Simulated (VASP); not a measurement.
Runs of VASP 6.6.1 on MgO. The structure is that of space group Fm-3m (No. 225), or close to it. The cells are those of the table. 

```tsv
task	cell	cutoff (eV)	gap on the mesh (eV)	pressure (GPa)
single point	a = 2.953 Å, angles 60.0, 60.0, 90.0°, 2 atoms	840	4.93	(a)
relaxation of cell and atoms	relaxed to 4 GPa from a = 2.941 Å, angles 60.0, 60.0, 90.0°, 2 atoms	600	5.26	4.0
single point	a = 2.919 Å, angles 60.0, 60.0, 90.0°, 2 atoms	840	5.27	4.7
single point	a = 2.890 Å, angles 60.0, 60.0, 90.0°, 2 atoms	840	5.59	(c)
single point	a = 2.930 Å, angles 60.0, 60.0, 90.0°, 2 atoms	840	5.16	2.7
single point	a = 2.869 Å, angles 60.0, 60.0, 90.0°, 2 atoms	840	5.84	(b)
```

Alike in all rows: level LDA; potentials or basis VASP PAW LDA potentials, release 64 (Mg_sv, O); no spin polarisation; k mesh 10 × 10 × 10; smearing gaussian 0.01 eV.

Estimate the missing entries.

(a) -1.4; (b) 16.0; (c) 10.8.

Caveats: the cell stands under pressure (at least some runs); the cutoff is under 1.25 times the usual one of these potentials, so pressure, stress and relaxed cells hold a basis-set (Pulay) error (at least some runs); the cell is relaxed towards a set pressure, so the run minimises the enthalpy, not the energy (at least some runs).


Follow-up:

A setting needs another look in one of the VASP runs behind these results (MgO, LDA, 10×10×10 mesh, Mg_sv). ENCUT = 600 eV leaves little margin over the default cutoff (ENMAX) of the Mg_sv potential. An incomplete basis shows most in the stress, where it acts as a false pressure (Pulay stress), and so also in a relaxed cell. The usual choice for stresses is about 1.3 times the largest ENMAX.

The run was repeated with this line in the INCAR, all else as before:

```
ENCUT = 650
```

|  | first run | second run |
| --- | --- | --- |
| relaxed volume per atom (Å³) | 8.82 | 8.80 |
| gap on the k mesh (eV) | 5.26 | 5.28 |

Here the values hardly move, which could only be known by checking.

Both runs used VASP 6.6.1, the later one in a build with local bug fixes that don't change this comparison. The second took 12 s on one core of an Intel Xeon 6975P-C, on a shared host.

The runs were launched with:

```sh
cat potpaw_LDA.64/Mg_sv/POTCAR potpaw_LDA.64/O/POTCAR > POTCAR
mpirun -np 1 vasp_std > vasp.out
```
